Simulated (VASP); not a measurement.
# GW on SiC (Moissanite): a test of the settings, part 2 of 2

Aim: test the GW correction to the gap of SiC (Moissanite). The starting structure is a measured crystal structure from the Crystallography Open Database. Cell and atoms stay as given.

VASP 6.6.1.

Results so far: G0W0 (response cutoff 100 eV, 4×4×2 mesh) 3.25 eV; G0W0 (response cutoff 160 eV, 4×4×2 mesh) 3.40 eV.

## Step 4: GW0 with iterated eigenvalues (response cutoff 160 eV, 4×4×2 mesh)

Level of this step: evGW0 on LDA; plane waves and PAW (Si_GW, C_GW) (VASP).

It reads the orbitals and their derivatives (WAVECAR and WAVEDER) of a run with the empty bands, which follows a ground-state run; neither is shown.

INCAR reads:

```
SYSTEM = SiC
PREC = Accurate
ENCUT = 440
ISMEAR = 0
SIGMA = 0.01
LREAL = .FALSE.
GGA = CA
NBANDS = 192
ALGO = EVGW0
NELMGW = 4
ENCUTGW = 160
NOMEGA = 40
PRECFOCK = Fast
NBANDSGW = 16
LWAVE = .FALSE.
LCHARG = .FALSE.
```

POSCAR reads:

```
SiC
1.0
    3.0760000000      0.0000000000      0.0000000000
   -1.5380000000      2.6638941420      0.0000000000
    0.0000000000      0.0000000000      5.0480000000
Si C
2 2
Direct
    0.6666666667      0.3333333333      0.5000000000
    0.3333333333      0.6666666667      0.0000000000
    0.6666666667      0.3333333333      0.8850000000
    0.3333333333      0.6666666667      0.3850000000
```

KPOINTS reads:

```
Automatic mesh
0
Gamma
4 4 2
0 0 0
```

Potentials, in the order of the species: Si_GW and C_GW (LDA family, release 64).

Run with:

```bash
$ mpirun -np 8 vasp_std
```

The log of the run:

```text
[banner, memory and clock lines left out]
running    8 mpi-ranks, on    1 nodes
[...]
[... a notice as in an earlier step ...]

 [... a notice as in an earlier step ...]

 LDA part: xc-table for (Slater(with rela. corr.)+CA(PZ))
 , standard interpolation
 found WAVECAR, reading the header
 POSCAR, INCAR and KPOINTS ok, starting setup
[...]
reading WAVECAR
 the WAVECAR file was read successfully
 initial charge from wavefunction
 available memory per node:     72.20 GB, setting MAXMEM to     73936

 The Fermi energy was updated, please check that it is located mid-gap
 values below the HOMO (VB) or above the LUMO (CB) will cause erroneous energies
 E-fermi :   9.2955

 calculate exact exchange contribution
 the WAVEDER file was read successfully
energies w=
    0.000    0.000    1.027    0.000    2.048    0.000    3.057    0.000
    4.050    0.000    5.024    0.000    5.977    0.000    6.909    0.000
    7.821    0.000    8.714    0.000    9.591    0.000   10.455    0.000
[...]
total number of BLAS operations        175.64 Gflops
NQ=   4    0.2500    0.2500    0.0000,
|.........|.........|.........|.........|.........|.........|.........|.........
 performed        903000 updates of chi_q(r,r)
 total number of BLAS operations        264.10 Gflops
NQ=   5    0.0000    0.0000    0.5000,
|.........|.........|.........|.........|.........|.........|.........|.........
 performed       1046000 updates of chi_q(r,r)
 total number of BLAS operations        305.50 Gflops
NQ=   6    0.2500    0.0000    0.5000,
|.........|.........|.........|.........|.........|.........|.........|.........
 performed       1299000 updates of chi_q(r,r)
 total number of BLAS operations        377.31 Gflops
NQ=   7    0.5000    0.0000    0.5000,
|.........|.........|.........|.........|.........|.........|.........|.........
 performed       1516000 updates of chi_q(r,r)
 total number of BLAS operations        441.33 Gflops
NQ=   8    0.2500    0.2500    0.5000,
|.........|.........|.........|.........|.........|.........|.........|.........
 performed       1806000 updates of chi_q(r,r)
 total number of BLAS operations        525.32 Gflops
 resolving degeneracies of screened two electron integrals

 calculate QP shifts <psi_nk| G(iteration)W_0 |psi_nk>: iteration 4
 entering main loop
```

Elapsed: 4.6 min, on 8 MPI ranks of AMD EPYC 7R43, shared host; peak memory 1.1 GiB.

Parts of OUTCAR (step 4):

```text
 QP shifts <psi_nk| G(iteration)W_0 |psi_nk>: iteration 2
 k-point   1 :       0.0000    0.0000    0.0000
  band No. old QP-enery  QP-energies   sigma(KS)   T+V_ion+V_H  V^pw_x(r,r')   Z            occupation Imag(sigma)
    ...
      5       5.9263       5.8293     -15.2976      21.0996     -17.6839       0.7802       2.0000       0.1198
      6       7.3342       7.2531     -15.6654      22.8964     -17.6899       0.7861       2.0000       0.1084
      7       7.3342       7.2531     -15.6654      22.8964     -17.6899       0.7861       2.0000       0.1084
      8       7.6495       7.5811     -15.4263      22.9888     -17.1891       0.7863       2.0000       0.1028
      9      13.2657      13.3528     -11.7365      25.1121      -6.7921       0.7922       0.0000      -0.1182
     10      14.6714      14.7680     -12.1603      26.9554      -6.8567       0.7804       0.0000      -0.1399
     11      15.1713      15.2706     -10.7665      26.0635      -5.5886       0.7904       0.0000      -0.1422
     12      15.1713      15.2706     -10.7665      26.0635      -5.5886       0.7904       0.0000      -0.1422
    ...

 QP shifts <psi_nk| G(iteration)W_0 |psi_nk>: iteration 3
 k-point   1 :       0.0000    0.0000    0.0000
  band No. old QP-enery  QP-energies   sigma(KS)   T+V_ion+V_H  V^pw_x(r,r')   Z            occupation Imag(sigma)
    ...
      5       5.8293       5.8116     -15.2930      21.0996     -17.6839       0.7805       2.0000       0.1201
      6       7.2531       7.2381     -15.6623      22.8964     -17.6899       0.7865       2.0000       0.1084
      7       7.2531       7.2381     -15.6623      22.8964     -17.6899       0.7865       2.0000       0.1084
      8       7.5811       7.5685     -15.4237      22.9888     -17.1891       0.7865       2.0000       0.1030
      9      13.3528      13.3637     -11.7455      25.1121      -6.7921       0.7925       0.0000      -0.1187
     10      14.7680      14.7811     -12.1706      26.9554      -6.8567       0.7805       0.0000      -0.1406
     11      15.2706      15.2835     -10.7766      26.0635      -5.5886       0.7911       0.0000      -0.1429
     12      15.2706      15.2835     -10.7766      26.0635      -5.5886       0.7911       0.0000      -0.1429
    ...

 QP shifts <psi_nk| G(iteration)W_0 |psi_nk>: iteration 4
 k-point   1 :       0.0000    0.0000    0.0000
  band No. old QP-enery  QP-energies   sigma(KS)   T+V_ion+V_H  V^pw_x(r,r')   Z            occupation Imag(sigma)
    ...
      5       5.8116       5.8082     -15.2924      21.0996     -17.6839       0.7806       2.0000       0.1201
      6       7.2381       7.2352     -15.6620      22.8964     -17.6899       0.7866       2.0000       0.1084
      7       7.2381       7.2352     -15.6620      22.8964     -17.6899       0.7866       2.0000       0.1084
      8       7.5685       7.5660     -15.4235      22.9888     -17.1891       0.7867       2.0000       0.1030
      9      13.3637      13.3649     -11.7469      25.1121      -6.7921       0.7925       0.0000      -0.1188
     10      14.7811      14.7827     -12.1723      26.9554      -6.8567       0.7806       0.0000      -0.1407
     11      15.2835      15.2850     -10.7781      26.0635      -5.5886       0.7909       0.0000      -0.1430
     12      15.2835      15.2850     -10.7781      26.0635      -5.5886       0.7909       0.0000      -0.1430
    ...

[... 3 parts as in an earlier step ...]

[... 1 further part left out ...]
[key lines of the parts left out:]
E-fermi :   9.2955
```

GW0 with iterated eigenvalues (response cutoff 160 eV, 4×4×2 mesh): the quasiparticle gap on this mesh is 3.562 eV, +1.097 eV from the LDA gap on the same points, with 192 bands.

## Step 5: G0W0 (response cutoff 100 eV, 6×6×3 mesh)

It reads the orbitals and their derivatives (WAVECAR and WAVEDER) of a run with the empty bands, which follows a ground-state run; neither is shown.

INCAR, as its differences from that of step 4:

```diff
@@ -7,6 +7,6 @@
 GGA = CA
-NBANDS = 192
+NBANDS = 96
 ALGO = EVGW0
-NELMGW = 4
-ENCUTGW = 160
+NELMGW = 1
+ENCUTGW = 100
 NOMEGA = 40
```

POSCAR is that of step 4.

KPOINTS reads:

```
Automatic mesh
0
Gamma
6 6 3
0 0 0
```

Run with:

```bash
$ mpirun -np 8 vasp_std
```

The log of the run:

```text
[banner, memory and clock lines left out]
running    8 mpi-ranks, on    1 nodes
[...]
[... a notice as in an earlier step ...]

 [... a notice as in an earlier step ...]

 LDA part: xc-table for (Slater(with rela. corr.)+CA(PZ))
 , standard interpolation
 found WAVECAR, reading the header
 POSCAR, INCAR and KPOINTS ok, starting setup
[...]
reading WAVECAR
 the WAVECAR file was read successfully
 initial charge from wavefunction
 available memory per node:     71.02 GB, setting MAXMEM to     72720

 The Fermi energy was updated, please check that it is located mid-gap
 values below the HOMO (VB) or above the LUMO (CB) will cause erroneous energies
 E-fermi :   9.1397

 calculate exact exchange contribution
 the WAVEDER file was read successfully
energies w=
    0.000    0.000    0.948    0.000    1.891    0.000    2.823    0.000
    3.740    0.000    4.640    0.000    5.520    0.000    6.380    0.000
    7.222    0.000    8.047    0.000    8.857    0.000    9.655    0.000
[...]
total number of BLAS operations        201.87 Gflops
NQ=  10    0.3333    0.0000    0.3333,
|.........|.........|.........|.........|.........|.........|.........|.........
 performed       3158000 updates of chi_q(r,r)
 total number of BLAS operations        229.61 Gflops
NQ=  11    0.5000   -0.0000    0.3333,
|.........|.........|.........|.........|.........|.........|.........|.........
 performed       3475000 updates of chi_q(r,r)
 total number of BLAS operations        247.56 Gflops
NQ=  12    0.1667    0.1667    0.3333,
|.........|.........|.........|.........|.........|.........|.........|.........
 performed       3903000 updates of chi_q(r,r)
 total number of BLAS operations        279.82 Gflops
NQ=  13    0.3333    0.1667    0.3333,
|.........|.........|.........|.........|.........|.........|.........|.........
 performed       4386000 updates of chi_q(r,r)
 total number of BLAS operations        312.58 Gflops
NQ=  14    0.3333    0.3333    0.3333,
|.........|.........|.........|.........|.........|.........|.........|.........
 performed       4648000 updates of chi_q(r,r)
 total number of BLAS operations        330.75 Gflops
 resolving degeneracies of screened two electron integrals

 calculate QP shifts <psi_nk| G(iteration)W_0 |psi_nk>: iteration 1
 entering main loop
```

It took 2.3 min on 8 MPI ranks; peak memory 1.1 GiB; 18 min of CPU time.

Parts of OUTCAR (step 5):

```text
 QP shifts <psi_nk| G(iteration)W_0 |psi_nk>: iteration 1
 for sc-GW calculations column KS-energies equals QP-energies in previous step
 and V_xc(KS)=  KS-energies - (<T + V_ion + V_H > + <T+V_H+V_ion>^1  + <V_x>^1)
 k-point   1 :       0.0000    0.0000    0.0000
  band No.  KS-energies  QP-energies   sigma(KS)   V_xc(KS)     V^pw_x(r,r')   Z            occupation Imag(sigma)
    ...
      5       6.4878       6.2010     -14.9535     -14.5866     -17.4954       0.7816       2.0000       0.0951
      6       7.7702       7.6283     -15.2761     -15.0960     -17.5072       0.7873       2.0000       0.0837
      7       7.7702       7.6283     -15.2761     -15.0960     -17.5072       0.7873       2.0000       0.0837
      8       8.0427       7.9198     -15.0884     -14.9325     -17.1353       0.7881       2.0000       0.0781
      9      12.6219      13.4803     -11.4143     -12.4917      -6.9606       0.7967       0.0000      -0.1095
     10      14.0730      14.9075     -11.8041     -12.8735      -6.9709       0.7804       0.0000      -0.1343
     11      14.4321      15.3628     -10.4600     -11.6326      -5.6541       0.7937       0.0000      -0.1312
     12      14.4321      15.3628     -10.4600     -11.6326      -5.6541       0.7937       0.0000      -0.1312
    ...

[... 1 part as in an earlier step ...]

[... 2 further parts left out ...]
[key lines of the parts left out:]
E-fermi :   9.1397
```

G0W0 (response cutoff 100 eV, 6×6×3 mesh): the quasiparticle gap on this mesh is 2.905 eV, +0.711 eV from the LDA gap on the same points, with 96 bands.

## Step 6: G0W0 (response cutoff 100 eV, 4×4×2 mesh, 8 empty bands)

It reads the orbitals and their derivatives (WAVECAR and WAVEDER) of a run with the empty bands, which follows a ground-state run; neither is shown.

INCAR, as its differences from that of step 5:

```diff
@@ -7,3 +7,3 @@
 GGA = CA
-NBANDS = 96
+NBANDS = 16
 ALGO = EVGW0
```

POSCAR is that of step 5.

KPOINTS reads:

```
Automatic mesh
0
Gamma
4 4 2
0 0 0
```

Run with:

```bash
$ mpirun -np 8 vasp_std
```

The log of the run:

```text
[banner, memory and clock lines left out]
running    8 mpi-ranks, on    1 nodes
[...]
[... a notice as in an earlier step ...]

 [... a notice as in an earlier step ...]

 LDA part: xc-table for (Slater(with rela. corr.)+CA(PZ))
 , standard interpolation
 found WAVECAR, reading the header
 POSCAR, INCAR and KPOINTS ok, starting setup
[...]
reading WAVECAR
 the WAVECAR file was read successfully
 initial charge from wavefunction
 available memory per node:     71.31 GB, setting MAXMEM to     73025

 The Fermi energy was updated, please check that it is located mid-gap
 values below the HOMO (VB) or above the LUMO (CB) will cause erroneous energies
 E-fermi :   9.2955

 calculate exact exchange contribution
 the WAVEDER file was read successfully
energies w=
    0.000    0.000    0.977    0.000    1.948    0.000    2.907    0.000
    3.852    0.000    4.779    0.000    5.685    0.000    6.571    0.000
    7.438    0.000    8.287    0.000    9.121    0.000    9.944    0.000
[...]
total number of BLAS operations          2.80 Gflops
NQ=   4    0.2500    0.2500    0.0000,
|.........|.........|.........|.........|.........|.........|.........|.........
 performed         59000 updates of chi_q(r,r)
 total number of BLAS operations          4.16 Gflops
NQ=   5    0.0000    0.0000    0.5000,
|.........|.........|.........|.........|.........|.........|.........|.........
 performed         67000 updates of chi_q(r,r)
 total number of BLAS operations          4.87 Gflops
NQ=   6    0.2500    0.0000    0.5000,
|.........|.........|.........|.........|.........|.........|.........|.........
 performed         84000 updates of chi_q(r,r)
 total number of BLAS operations          6.10 Gflops
NQ=   7    0.5000    0.0000    0.5000,
|.........|.........|.........|.........|.........|.........|.........|.........
 performed         98000 updates of chi_q(r,r)
 total number of BLAS operations          6.91 Gflops
NQ=   8    0.2500    0.2500    0.5000,
|.........|.........|.........|.........|.........|.........|.........|.........
 performed        118000 updates of chi_q(r,r)
 total number of BLAS operations          8.35 Gflops
 resolving degeneracies of screened two electron integrals

 calculate QP shifts <psi_nk| G(iteration)W_0 |psi_nk>: iteration 1
 entering main loop
```

The job ended after 15 s (8 MPI ranks; peak memory 0.61 GiB; 1.8 min of CPU time).

OUTCAR, selected parts (step 6):

```text
 QP shifts <psi_nk| G(iteration)W_0 |psi_nk>: iteration 1
 for sc-GW calculations column KS-energies equals QP-energies in previous step
 and V_xc(KS)=  KS-energies - (<T + V_ion + V_H > + <T+V_H+V_ion>^1  + <V_x>^1)
 k-point   1 :       0.0000    0.0000    0.0000
  band No.  KS-energies  QP-energies   sigma(KS)   V_xc(KS)     V^pw_x(r,r')   Z            occupation Imag(sigma)
    ...
      5       6.5098       7.1803     -13.7407     -14.5898     -17.6839       0.7896       2.0000       0.1307
      6       7.7957       8.7324     -13.9264     -15.1007     -17.6899       0.7977       2.0000       0.1163
      7       7.7957       8.7324     -13.9264     -15.1007     -17.6899       0.7977       2.0000       0.1163
      8       8.0628       9.0706     -13.6636     -14.9260     -17.1891       0.7983       2.0000       0.1089
      9      12.6285      14.8031      -9.7955     -12.4836      -6.7921       0.8090       0.0000      -0.1084
     10      14.0878      16.2522     -10.1368     -12.8676      -6.8567       0.7926       0.0000      -0.1350
     11      14.4345      16.9393      -8.5575     -11.6290      -5.5886       0.8155       0.0000      -0.1232
     12      14.4345      16.9393      -8.5575     -11.6290      -5.5886       0.8155       0.0000      -0.1232
    ...

[... 1 part as in an earlier step ...]

[... 2 further parts left out ...]
[key lines of the parts left out:]
E-fermi :   9.2955
```

G0W0 (response cutoff 100 eV, 4×4×2 mesh, 8 empty bands): the quasiparticle gap on this mesh is 3.386 eV, +0.921 eV from the LDA gap on the same points, with 16 bands.

## Step 7: The runs compared

| run | LDA gap on the mesh (eV) | GW gap (eV) | correction (eV) | bands |
| --- | --- | --- | --- | --- |
| G0W0 (response cutoff 100 eV, 4×4×2 mesh) | 2.465 | 3.247 | 0.781 | 96 |
| G0W0 (response cutoff 160 eV, 4×4×2 mesh) | 2.465 | 3.404 | 0.938 | 192 |
| GW0 with iterated eigenvalues (response cutoff 160 eV, 4×4×2 mesh) | 2.465 | 3.562 | 1.097 | 192 |
| G0W0 (response cutoff 100 eV, 6×6×3 mesh) | 2.194 | 2.905 | 0.711 | 96 |
| G0W0 (response cutoff 100 eV, 4×4×2 mesh, 8 empty bands) | 2.465 | 3.386 | 0.921 | 16 |

## Step 8: Summary of results

- gap, G0W0 (response cutoff 100 eV, 4×4×2 mesh): 3.247 eV
- gap, G0W0 (response cutoff 160 eV, 4×4×2 mesh): 3.404 eV
- gap, GW0 with iterated eigenvalues (response cutoff 160 eV, 4×4×2 mesh): 3.562 eV
- gap, G0W0 (response cutoff 100 eV, 6×6×3 mesh): 2.905 eV
- gap, G0W0 (response cutoff 100 eV, 4×4×2 mesh, 8 empty bands): 3.386 eV

The correction to the LDA gap of SiC (Moissanite) is +0.781 eV at a response cutoff of 100 eV, +0.938 eV at a response cutoff of 160 eV. The number of bands rises with the cutoff. On a 6×6×3 mesh in place of 4×4×2 the correction is +0.711 eV against +0.781 eV. The LDA gap lies between other k-points on the two meshes (0.0000 0.0000 0.0000 to 0.3333 0.3333 0.0000 against 0.0000 0.0000 0.0000 to 0.5000 0.0000 0.0000), so the two corrections belong to different transitions. Iterating the eigenvalues in G raises the gap by +0.159 eV. With 8 empty bands alone, a slip made on purpose, the correction is +0.921 eV against +0.781 eV. Errors of the two band edges can cancel in a gap, so a value close to the better runs would prove nothing. From a response cutoff of 100 to 160 eV the correction still moves by +0.157 eV, so cutoff and bands aren't shown to be converged. The LDA gap along the bands, from another run on this structure, is 2.198 eV. On the 4×4×2 mesh it is 2.465 eV, so this mesh misses the band edges. On the 6×6×3 mesh it is 2.194 eV, so this mesh comes close to the edges. Further runs on this material are not shown.

## Rerun on a finer frequency grid

One setting of the run of step 4 needs a second look, although the log doesn't warn of it: the frequency grid. The input set NOMEGA = 40 and nothing else about the grid, which reaches 243 eV with a spacing of 0.86 eV near 10 eV. A coarse grid also brings a wide broadening, because the default CSHIFT goes as OMEGAMAX/NOMEGA, and that shifts the quasiparticle levels.

The rerun takes more frequencies, sets the end of the grid's dense part (OMEGAMAX), and fixes CSHIFT so that grid and broadening can be tested one at a time. After a fresh ground state and empty bands, the GW step runs with these changes:

```diff
-NOMEGA = 40
+NOMEGA = 384
+MAXMEM = 1400
+OMEGAMAX = 30
+CSHIFT = 0.2
```

MAXMEM only caps each rank's memory. Started by `mpirun -np 8 vasp_std`, it gives these band edges in OUTCAR:

```text
 k-point   1 :       0.0000    0.0000    0.0000
  band No. old QP-enery  QP-energies   sigma(KS)   T+V_ion+V_H  V^pw_x(r,r')   Z            occupation Imag(sigma)
    ...
      8       7.5888       7.5895     -15.3990      22.9887     -17.1891       0.7863       2.0000       0.0159
    ...
 k-point   3 :       0.5000    0.0000    0.0000
  band No. old QP-enery  QP-energies   sigma(KS)   T+V_ion+V_H  V^pw_x(r,r')   Z            occupation Imag(sigma)
    ...
      9      11.1206      11.1212     -10.3575      21.4788      -5.8795       0.8146       0.0000      -0.0387
```

All runs of the test:

| run | NOMEGA | OMEGAMAX (eV) | CSHIFT (eV) | spacing near 10 eV (eV) | gap (eV) | wall time |
| --- | --- | --- | --- | --- | --- | --- |
| first run | 40 | default | default | 0.86 | 3.562 | 4.6 min |
| the same again | 40 | default | default | 0.86 | 3.562 | 64 s |
| test | 192 | 30 | 0.4 | 0.30 | 3.546 | 1.7 min |
| test | 192 | 30 | 0.2 | 0.30 | 3.533 | 1.8 min |
| rerun | 384 | 30 | 0.2 | 0.15 | 3.532 | 2.8 min |

Doubling the grid from 192 to 384 points moves the gap by 2 meV. Halving the broadening from 0.4 to 0.2 eV moves it by 12 meV. So the frequency integration is now good to about 0.02 eV. Differences are taken before rounding. The first run was on 8 MPI ranks of AMD EPYC 7R43 (Zen 3), shared host. The new runs used another build of VASP 6.6.1, on 8 MPI ranks of AMD EPYC (Zen 3) in a virtual machine, shared host.

Each of these GW runs was repeated in this way:

| run | first gap (eV) | rerun (eV) | change (eV) | direct gap (eV) | NOMEGA | last doubling (eV) | wall time, on various hosts |
| --- | --- | --- | --- | --- | --- | --- | --- |
| G0W0 on LDA, 16 bands, ENCUTGW 100 eV, 4×4×2 mesh (step 6) | 3.386 | 3.378 | -0.008 | 5.191 → 5.185 | 40 → 384 | +0.004 | 15 s (8 ranks) → 15 s (8 ranks) |
| G0W0 on LDA, 96 bands, ENCUTGW 100 eV, 4×4×2 mesh | 3.247 | 3.230 | -0.016 | 4.908 → 4.891 | 40 → 384 | -0.002 | 33 s (8 ranks) → 16 s (8 ranks) |
| G0W0 on LDA, 192 bands, ENCUTGW 160 eV, 4×4×2 mesh | 3.404 | 3.386 | -0.018 | 5.044 → 5.025 | 40 → 384 | -0.002 | 72 s (8 ranks) → 37 s (8 ranks) |
| evGW0 on LDA, 192 bands, ENCUTGW 160 eV, 4×4×2 mesh (step 4) | 3.562 | 3.532 | -0.031 | 5.236 → 5.206 | 40 → 384 | -0.002 | 4.6 min (8 ranks) → 2.8 min (8 ranks) |
| G0W0 on LDA, 96 bands, ENCUTGW 100 eV, 6×6×3 mesh (step 5) | 2.905 | 2.888 | -0.017 | 4.929 → 4.911 | 40 → 384 | 0.000 | 2.3 min (8 ranks) → 42 s (8 ranks) |

The coarse grids put every gap too high, by 0.01 to 0.03 eV. The reruns' values replace them. Differences between these gaps change by up to 0.022 eV. Any other number above that rests on the quasiparticle levels is still that of the coarse grid. Convergence in the bands, the response cutoff and the k mesh is a separate matter, which this test doesn't settle.

[Lines on the potential files, build, host, timing and source positions are cut from VASP's logs without a mark.]

[Logs are printed without paths, hosts, clocks, repeated set-up lines and the standing remarks that a program may print on its own settings, such as how far it seeks lower states.]

[Hosts, paths, dates, database ids (printed as entryN), source tags and the programs' standing remarks are cut or masked in the printed files.]
